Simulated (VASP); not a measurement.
# Mg2ZnO3 (P-3m1) in VASP: notebook

The runs below take Mg2ZnO3 through single point, with LDA+U.

All numbers are computed with VASP 6.6.1; they aren't measurements. Logs are shortened: lines on timing, memory, paths and dates and some standing lists are left out, and cuts for length are marked.

### 1 The cell of the first run

It takes space group P-3m1 (No. 164, trigonal). The conventional cell has a = 3.033 Å, b = 3.033 Å, c = 7.403 Å, α = 90.00°, β = 90.00°, γ = 120.00°. Mg (site symmetry 3m) has 6 O at 2.12 to 2.14 Å within 2.8 Å. Within 2.9 Å of Zn (site symmetry -3m) lie 6 O at 2.17 Å. O (site symmetry 3m) has 3 Mg at 2.12 Å and 3 Zn at 2.17 Å within 2.8 Å. O (site symmetry -3m) has 6 Mg at 2.14 Å within 2.8 Å.

### 2 Single point, LDA+U

The input, INCAR:

```
SYSTEM = Mg2ZnO3
  PREC = Accurate
  ENCUT = 600
  EDIFF = 1E-6
  ISMEAR = 0
  SIGMA = 0.01
  LREAL = .FALSE.
  LASPH = .TRUE.
  NELM = 200
  ALGO = Normal
  ISIF = 2
  LWAVE = .FALSE.
  LCHARG = .FALSE.
  LDAU = .TRUE.
  LDAUTYPE = 2
  LDAUL = -1 2 -1
  LDAUU = 0 8 0
  LDAUJ = 0 0 0
  LDAUPRINT = 1
  NBANDS = 34
  GGA_COMPAT = .FALSE.
```

The input, KPOINTS:

```
Automatic mesh
0
G
  12 12 4
  0 0 0
```

The input, POSCAR:

```
Mg2ZnO3
1.0
    3.0330000000      0.0000000000      0.0000000000
   -1.5165000000      2.6266500000      0.0000000000
    0.0000000000      0.0000000000      7.4033200000
Mg Zn O
2 1 3
Direct
    0.3333333333      0.6666666667      0.6658000000
    0.6666666667      0.3333333333      0.3342000000
    0.0000000000      0.0000000000      0.0000000000
    0.3333333333      0.6666666667      0.1726200000
    0.6666666667      0.3333333333      0.8273800000
    0.0000000000      0.0000000000      0.5000000000
```

Potentials or basis: VASP PAW LDA potentials, release 64 (Mg_sv, Zn, O).

Started as:

```
cat potpaw_LDA.64/Mg_sv/POTCAR potpaw_LDA.64/Zn/POTCAR potpaw_LDA.64/O/POTCAR > POTCAR
mpirun -np 1 vasp_std > vasp.out
```

OUTCAR:

```text
SYSTEM = Mg2ZnO3
   PREC = Accurate
   ENCUT = 600
   EDIFF = 1E-6
   ISMEAR = 0
   LREAL = .FALSE.
   LASPH = .TRUE.
   NELM = 200
   ISIF = 2

 ion  position               nearest neighbor table
   1  0.333  0.667  0.666-   5 2.12   5 2.12   5 2.12
   2  0.667  0.333  0.334-   4 2.12   4 2.12   4 2.12
   3  0.000  0.000  0.000-   4 2.17   5 2.17   5 2.17   4 2.17   5 2.17   4 2.17
   4  0.333  0.667  0.173-   2 2.12   2 2.12   2 2.12   3 2.17   3 2.17   3 2.17
   5  0.667  0.333  0.827-   1 2.12   1 2.12   1 2.12   3 2.17   3 2.17   3 2.17
   6  0.000  0.000  0.500-

  LATTYP: Found a hexagonal cell.
 ALAT       =     3.0330000000
 C/A-ratio  =     2.4409231784

  Lattice vectors:

 A1 = (   3.0330000000,   0.0000000000,   0.0000000000)
 A2 = (  -1.5165000000,   2.6266500000,   0.0000000000)
 A3 = (   0.0000000000,   0.0000000000,   7.4033200000)

Analysis of symmetry for initial positions (statically):
=====================================================================
 Subroutine PRICEL returns:
 Original cell was already a primitive cell.

 Routine SETGRP: Setting up the symmetry group for a
 hexagonal supercell.

 Subroutine GETGRP returns: Found 12 space group operations
 (whereof 12 operations were pure point group operations)
 out of a pool of 24 trial point group operations.

The static configuration has the point symmetry D_3d.

Analysis of symmetry for dynamics (positions and initial velocities):
=====================================================================
 Subroutine PRICEL returns:
 Original cell was already a primitive cell.

 Routine SETGRP: Setting up the symmetry group for a
 hexagonal supercell.

 Subroutine GETGRP returns: Found 12 space group operations
 (whereof 12 operations were pure point group operations)
 out of a pool of 24 trial point group operations.

The dynamic configuration has the point symmetry D_3d.

 Subroutine INISYM returns: Found 12 space group operations
 (whereof 12 operations are pure point group operations),
 and found     1 'primitive' translations

----------------------------------------------------------------------------------------

                                     Primitive cell

  volume of cell :      58.9795

  direct lattice vectors                    reciprocal lattice vectors
     3.033000000  0.000000000  0.000000000     0.329706561  0.190356538  0.000000000
    -1.516500000  2.626650000  0.000000000     0.000000000  0.380713076  0.000000000
     0.000000000  0.000000000  7.403320000     0.000000000  0.000000000  0.135074534

  length of vectors
     3.033000000  3.032995627  7.403320000     0.380712527  0.380713076  0.135074534

  position of ions in fractional coordinates (direct lattice)
     0.333333333  0.666666667  0.665800000
     0.666666667  0.333333333  0.334200000
     0.000000000  0.000000000  0.000000000
     0.333333333  0.666666667  0.172620000
     0.666666667  0.333333333  0.827380000
     0.000000000  0.000000000  0.500000000

  ion indices of the primitive-cell ions
   primitive index   ion index
                 1           1
                 2           2
                 3           3
                 4           4
                 5           5
                 6           6

----------------------------------------------------------------------------------------

[... 56 lines left out ...]
   ions per type =               2   1   3
   NGX,Y,Z   is equivalent  to a cutoff of  13.15, 13.15, 13.47 a.u.
   NGXF,Y,Z  is equivalent  to a cutoff of  26.31, 26.31, 26.95 a.u.
 SYSTEM =  Mg2ZnO3
   PREC   = accura    normal or accurate (medium, high low for compatibility)
   ISTART =      0    job   : 0-new  1-cont  2-samecut
   ICHARG =      2    charge: 1-file 2-atom 10-const
   ISPIN  =      1    spin polarized calculation?
   LNONCOLLINEAR =      F non collinear calculations
   LSORBIT =      F    spin-orbit coupling
   LASPH  =      T    aspherical Exc in radial PAW
   ENCUT  =  600.0 eV  44.10 Ry    6.64 a.u.   6.06  6.06 14.79*2*pi/ulx,y,z
   NELM   =    200;   NELMIN=  2; NELMDL= -5     # of ELM steps
   EDIFF  = 0.1E-05   stopping-criterion for ELM
   LREAL  =      F    real-space projection
   EDIFFG = 0.1E-04   stopping-criterion for IOM
   NSW    =      0    number of steps for IOM
   IBRION =     -1    ionic relax: 0-MD 1-quasi-New 2-CG
   NFREE  =      0    steps in history (QN), initial steepest desc. (CG)
   ISIF   =      2    stress and relaxation
   ISYM   =      2    0-nonsym 1-usesym 2-fastsym
   POTIM  = 0.5000    time-step for ionic-motion
   TEBEG  =    0.0;   TEEND  =   0.0 temperature during run
   PSTRESS=    0.0 pullay stress
   NELECT =      50.0000    total number of electrons
   NUPDOWN=      -1.0000    fix difference up-down
   EMIN   =  10.00;   EMAX   =-10.00  energy-range for DOS
   EFERMI =   0.00;   METHOD = LEGACY
   ISMEAR =     0;   SIGMA  =   0.01  broadening in eV -4-tet -1-fermi 0-gaus
   EFERMI_NEDOS =   21; number of points for ismear=-14 and -15
   IALGO  =     38    algorithm
   IMIX   =      4    mixing-type and parameters
     AMIX     =   0.40;   BMIX     =  1.00
     AMIX_MAG =   1.60;   BMIX_MAG =  1.00
  volume/ion in A,a.u.               =       9.83        66.34
  Fermi-wavevector in a.u.,A,eV,Ry     =   1.549403  2.927948 32.662831  2.400650
  Thomas-Fermi vector in A             =   2.654215
   LORBIT       =      0    0 simple, 1 ext, 2 COOP (PROOUT), +10 PAW based schemes
 LDA+U is selected, type is set to LDAUTYPE =  2
   angular momentum for each species LDAUL =    -1    2   -1
   U (eV)           for each species LDAUU =   0.0  8.0  0.0
   J (eV)           for each species LDAUJ =   0.0  0.0  0.0
   GGA     = CA    functional components
   LHFCALC =     F    Hartree Fock is set to
   AEXX    =    0.0000 exact exchange contribution
   IVDW    =     0    specifies the selected vdW correction
   LEPSILON=     F    determine dielectric tensor
   LRPA    =     F    only Hartree local field effects (RPA)
 non-spin polarized calculation
 Gauss-broadening in eV      SIGMA  =   0.01
  energy-cutoff  :      600.00
  volume of cell :       58.98
 maximum number of plane-waves:      2004
   NGX = 13   NGY = 13   NGZ = 29

atom =   3  type =  2  l = 2

 onsite density matrix

spin component  1

  1.0046  0.0000  0.0000 -0.0169 -0.0000
  0.0000  1.0181  0.0000 -0.0000 -0.0169
  0.0000  0.0000  0.9934 -0.0000 -0.0000
 -0.0169 -0.0000 -0.0000  1.0181  0.0000
 -0.0000 -0.0169 -0.0000  0.0000  1.0046

spin component  2

  1.0046  0.0000  0.0000 -0.0169 -0.0000
  0.0000  1.0181  0.0000 -0.0000 -0.0169
  0.0000  0.0000  0.9934 -0.0000 -0.0000
 -0.0169 -0.0000 -0.0000  1.0181  0.0000
 -0.0000 -0.0169 -0.0000  0.0000  1.0046

 occupancies and eigenvectors

  o =  0.9931  v = -0.0000 -0.5608 -0.0061 -0.0000 -0.8279  0.0000  0.0000  0.0000  0.0000  0.0000      0.0000  0.0000  0.0000  0.0000  0.0000  0.0000  0.0000  0.0000  0.0000  0.0000
  o =  0.9931  v =  0.0000  0.0000  0.0000  0.0000  0.0000 -0.0000 -0.5608 -0.0061 -0.0000 -0.8279      0.0000  0.0000  0.0000  0.0000  0.0000  0.0000  0.0000  0.0000  0.0000  0.0000
  o =  0.9931  v =  0.0000  0.0000  0.0000  0.0000  0.0000 -0.8280  0.0000  0.0000 -0.5608  0.0000      0.0000  0.0000  0.0000  0.0000  0.0000  0.0000  0.0000  0.0000  0.0000  0.0000
  o =  0.9931  v = -0.8280  0.0000  0.0000 -0.5608  0.0000  0.0000  0.0000  0.0000  0.0000  0.0000      0.0000  0.0000  0.0000  0.0000  0.0000  0.0000  0.0000  0.0000  0.0000  0.0000
  o =  0.9934  v = -0.0000 -0.0034  1.0000 -0.0000 -0.0050  0.0000  0.0000  0.0000  0.0000  0.0000      0.0000  0.0000  0.0000  0.0000  0.0000  0.0000  0.0000  0.0000  0.0000  0.0000
  o =  0.9934  v =  0.0000  0.0000  0.0000  0.0000  0.0000 -0.0000 -0.0034  1.0000 -0.0000 -0.0050      0.0000  0.0000  0.0000  0.0000  0.0000  0.0000  0.0000  0.0000  0.0000  0.0000
  o =  1.0296  v =  0.0000 -0.8279 -0.0000 -0.0000  0.5608  0.0000  0.0000  0.0000  0.0000  0.0000      0.0000  0.0000  0.0000  0.0000  0.0000  0.0000  0.0000  0.0000  0.0000  0.0000
  o =  1.0296  v =  0.0000  0.0000  0.0000  0.0000  0.0000  0.0000 -0.8279 -0.0000 -0.0000  0.5608      0.0000  0.0000  0.0000  0.0000  0.0000  0.0000  0.0000  0.0000  0.0000  0.0000
  o =  1.0296  v = -0.5608 -0.0000 -0.0000  0.8280  0.0000  0.0000  0.0000  0.0000  0.0000  0.0000      0.0000  0.0000  0.0000  0.0000  0.0000  0.0000  0.0000  0.0000  0.0000  0.0000
  o =  1.0296  v =  0.0000  0.0000  0.0000  0.0000  0.0000 -0.5608 -0.0000 -0.0000  0.8280  0.0000      0.0000  0.0000  0.0000  0.0000  0.0000  0.0000  0.0000  0.0000  0.0000  0.0000

 number of electron      50.0000032 magnetization

 Free energy of the ion-electron system (eV)
  ---------------------------------------------------
  ext. energy  EPLUGINS =         0.00000000
  ---------------------------------------------------
  free energy    TOTEN  =       -36.73420667 eV

  energy without entropy =      -36.73420667  energy(sigma->0) =      -36.73420667

 E-fermi :   1.9819     XC(G=0): -12.0347

 val. band max:        1.9333030084   @ k =   0.0000   0.0000   0.5000
 cond. band min:       5.1643295622   @ k =   0.0000   0.0000   0.0000
 fundamental gap:      3.2310265538
 Fermi energy:         1.9818812361

 k-point     1 :       0.0000    0.0000    0.0000
  band No.  band energies     occupation
      1     -69.5672      2.00000
      2     -69.5632      2.00000
      3     -37.0994      2.00000
      4     -37.0610      2.00000
      5     -37.0476      2.00000
      6     -37.0475      2.00000
[... 877 lines left out ...]
     33      16.1996      0.00000
     34      16.8076      0.00000

 [... further k-points ...]

------------------------ aborting loop because EDIFF is reached ----------------------------------------

  FORCE on cell =-STRESS in cart. coord.  units (eV):
  Direction    XX          YY          ZZ          XY          YZ          ZX
  --------------------------------------------------------------------------------------
  -------------------------------------------------------------------------------------
  Total       -6.2705899     -6.2705658     -6.3605620      0.0000000      0.0000000      0.0000000
  in kB     -170.3404710   -170.3398160   -172.7845604      0.0000000      0.0000000      0.0000000
  external PRESSURE =    -171.1549491 kB  Pullay stress =       0.0000000 kB

 VOLUME and BASIS-vectors are now :
 -----------------------------------------------------------------------------
  energy-cutoff  :      600.00
  volume of cell :       58.98
      direct lattice vectors                 reciprocal lattice vectors
     3.033000000  0.000000000  0.000000000     0.329706561  0.190356538  0.000000000
    -1.516500000  2.626650000  0.000000000     0.000000000  0.380713076  0.000000000
     0.000000000  0.000000000  7.403320000     0.000000000  0.000000000  0.135074534

 POSITION                                       TOTAL-FORCE (eV/Angst)
 -----------------------------------------------------------------------------------
     -0.00000      1.75110      4.92913        -0.000000     -0.000000      0.064499
      1.51650      0.87555      2.47419         0.000000      0.000000     -0.064499
      0.00000      0.00000      0.00000        -0.000000     -0.000000      0.000000
     -0.00000      1.75110      1.27796        -0.000000      0.000000     -0.908511
      1.51650      0.87555      6.12536         0.000000     -0.000000      0.908511
      0.00000      0.00000      3.70166        -0.000000     -0.000000      0.000000
 -----------------------------------------------------------------------------------
    total drift:                               -0.000000     -0.000000      0.000000

  FREE ENERGIE OF THE ION-ELECTRON SYSTEM (eV)
  ---------------------------------------------------
  free  energy   TOTEN  =       -36.7342066728 eV

  energy  without entropy=      -36.7342066728  energy(sigma->0) =      -36.73420667
```

Run time: 61 s. Hardware: 1 thread of Intel Xeon 6975P-C (Granite Rapids), shared host; peak memory 0.26 GiB.

What came out:

```
Free energy            : -36.7342 eV
Pressure               : -17.1 GPa
Largest force          : 0.909 eV/Å
Band gap on the k mesh : 3.23 eV (least direct gap 3.36 eV)
```

Forces in eV/Å, atoms in the order of the input:
```
Mg   0.000  0.000  0.064
Mg   0.000  0.000 -0.064
Zn   0.000  0.000  0.000
O    0.000  0.000 -0.909
O    0.000  0.000  0.909
O    0.000  0.000  0.000
```

Eigenvalues of the final occupation matrices:
```csv
site,spin,trace,eigenvalues
site 3 d,1,5.04,0.99 0.99 0.99 1.03 1.03
site 3 d,2,5.04,0.99 0.99 0.99 1.03 1.03
```

Caveat: the cutoff is under 1.25 times the usual one of these potentials, so pressure, stress and relaxed cells hold a basis-set (Pulay) error; the cell stands under tension. A k mesh can miss the band edges.

### 3 Single point, LDA+U

The input, INCAR:

```
SYSTEM = Mg2ZnO3
  ALGO = Normal
  EDIFF = 1E-6
  ENCUT = 600
  GGA = CA
  GGA_COMPAT = .FALSE.
  ISIF = 2
  ISMEAR = 0
  LASPH = .TRUE.
  LCHARG = .FALSE.
  LDAU = .TRUE.
  LDAUJ = 0 0 0
  LDAUL = -1 2 -1
  LDAUPRINT = 1
  LDAUTYPE = 2
  LDAUU = 0 6 0
  LREAL = .FALSE.
  LWAVE = .FALSE.
  NBANDS = 34
  NELM = 200
  PREC = Accurate
  SIGMA = 0.01
```

The input, KPOINTS:

```
k-points
0
G
  12 12 4
  0 0 0
```

POSCAR is that of step 2.

Potentials or basis: VASP PAW LDA potentials, release 64 (Mg_sv, Zn, O).

Started as:

```
cat potpaw_LDA.64/Mg_sv/POTCAR potpaw_LDA.64/Zn/POTCAR potpaw_LDA.64/O/POTCAR > POTCAR
mpirun -np 1 vasp_std > vasp.out
```

Wall time 65 s (1 thread of Intel Xeon Platinum 8559C (Emerald Rapids), shared host); peak memory 0.26 GiB.

The run converged. Its results:

| Property | Result |
| --- | --- |
| Free energy | -36.6747 eV |
| Pressure | -15.5 GPa |
| Largest force | 0.704 eV/Å |
| Band gap on the k mesh | 3.15 eV (least direct gap 3.30 eV) |

Forces in eV/Å, atoms in the order of the input:
```
Mg   0.000  0.000  0.047
Mg   0.000  0.000 -0.047
Zn   0.000  0.000  0.000
O    0.000  0.000 -0.704
O    0.000  0.000  0.704
O    0.000  0.000  0.000
```

Stress tensor (GPa, compression positive):
```
-15.41   0.00   0.00
  0.00 -15.41   0.00
  0.00   0.00 -15.61
```

Levels at points of the mesh, in eV from the valence-band top:
```tsv
k point	band 23	band 24	band 25	band 26	band 27	band 28
(0.00, 0.00, 0.00)	-0.18	-0.15	-0.15	3.15	6.54	6.74
(0.50, 0.00, 0.00)	-0.96	-0.92	-0.48	6.61	7.65	8.65
(0.00, 0.00, 0.50)	-0.47	0.00	0.00	4.25	5.41	7.02
(0.50, 0.00, 0.50)	-1.14	-0.36	-0.33	6.84	6.89	9.11
```

Eigenvalues of the final occupation matrices:
```tsv
site	spin	trace	eigenvalues
site 3 d	1	5.02	0.99 0.99 0.99 1.02 1.02
site 3 d	2	5.02	0.99 0.99 0.99 1.02 1.02
```

Caveat: the cutoff is under 1.25 times the usual one of these potentials, so pressure, stress and relaxed cells hold a basis-set (Pulay) error; the cell stands under tension. A k mesh can miss the band edges.

### 4 Single point, LDA+U

The input, INCAR:

```
PREC     = Accurate       # precision mode
ENCUT    = 600            # plane-wave cutoff, eV
EDIFF    = 1E-6           # SCF threshold, eV
ISMEAR   = 0              # smearing method
SIGMA    = 0.01           # smearing width, eV
LREAL    = False          # projectors in reciprocal space
LASPH    = True           # aspherical terms in the spheres
NELM     = 200            # most SCF steps
ALGO     = Normal         # electronic algorithm
ISIF     = 2              # what is computed and relaxed
LWAVE    = False          # write WAVECAR
LCHARG   = True           # write CHGCAR
LDAU     = True           # DFT+U
LDAUTYPE = 2            
LDAUL    = -1 2 -1        # shell
LDAUU    = 0 4 0          # U, eV
LDAUJ    = 0 0 0        
LDAUPRINT= 1            
LELF     = True           # ELF
LVHAR    = True         
NBANDS   = 34             # bands
GGA_COMPAT= False
```

The input, KPOINTS:

```
regular mesh
0
Gamma
  12 12 4
```

POSCAR is that of step 3.

Started as:

```
cat potpaw_LDA.64/Mg_sv/POTCAR potpaw_LDA.64/Zn/POTCAR potpaw_LDA.64/O/POTCAR > POTCAR
mpirun -np 1 vasp_std > vasp.out
```

It took 78 s on 1 thread of Intel Xeon 6975P-C (Granite Rapids), shared host; peak memory 0.26 GiB.

Results (log left out):

```yaml
Free_energy: -36.6563 eV
Pressure: -14.0 GPa
Largest_force: 0.523 eV/Å
Band_gap_on_the_k_mesh: 3.06 eV (least direct gap 3.19 eV)
```

Forces in eV/Å, atoms in the order of the input:
```
Mg   0.000  0.000  0.033
Mg   0.000  0.000 -0.033
Zn   0.000  0.000  0.000
O    0.000  0.000 -0.523
O    0.000  0.000  0.523
O    0.000  0.000  0.000
```

Stress tensor (GPa, compression positive):
```
-13.93   0.00   0.00
  0.00 -13.93   0.00
  0.00   0.00 -14.10
```

Levels at points of the mesh, in eV from the valence-band top:
```
           k point  band 22  band 23  band 24  band 25  band 26  band 27  band 28  band 29
(0.00, 0.00, 0.00)    -0.25    -0.25    -0.13    -0.13     3.06     6.45     6.67    11.17
(0.50, 0.00, 0.00)    -1.47    -0.98    -0.90    -0.45     6.50     7.55     8.59     9.53
(0.00, 0.00, 0.50)    -0.54    -0.54     0.00     0.00     4.15     5.33     6.94    11.36
(0.50, 0.00, 0.50)    -1.54    -1.19    -0.34    -0.31     6.73     6.80     9.04    10.25
```

Eigenvalues of the final occupation matrices:
```csv
site,spin,trace,eigenvalues
site 3 d,1,5.00,0.99 0.99 0.99 1.02 1.02
site 3 d,2,5.00,0.99 0.99 0.99 1.02 1.02
```

Caveat: the cutoff is under 1.25 times the usual one of these potentials, so pressure, stress and relaxed cells hold a basis-set (Pulay) error; the cell stands under tension. A k mesh can miss the band edges.

[end of part 1 of 2]

Follow-up:

A setting needs another look in some of the VASP runs behind these results. With these potentials the plane-wave cutoff is too low for an accurate stress. An incomplete basis shows most in the stress, where it acts as a false pressure (Pulay stress), and so also in a relaxed cell. The usual choice for stresses is about 1.3 times the largest ENMAX.

Each run in the table below was done again with the change shown and all else as before. No other runs are compared here.

| run | change | quantity | first run | second run |
| --- | --- | --- | --- | --- |
| Mg2ZnO3, LDA+U, 12×12×4 mesh, Mg_sv, LDAUU 0 4 0, LELF .TRUE., LVHAR .TRUE. | ENCUT 600 → 650 | pressure (GPa) | -13.99 | -14.23 |
| Mg2ZnO3, LDA+U, 12×12×4 mesh, Mg_sv, LDAUU 0 6 0, GGA CA | ENCUT 600 → 650 | pressure (GPa) | -15.47 | -15.71 |
| Mg2ZnO3, LDA+U, 12×12×4 mesh, Mg_sv, LDAUU 0 8 0 | ENCUT 600 → 650 | pressure (GPa) | -17.12 | -17.35 |

As far as this setting goes, the second runs' values are the better ones. The other settings and the input cells are as before, and weren't tested. What the text above works out from the first values needs another look.

All runs used VASP 6.6.1, the later ones in a build with local bug fixes that don't change this comparison. The second runs took 83 s to 100 s each on one core of an Intel Xeon, on a shared host.
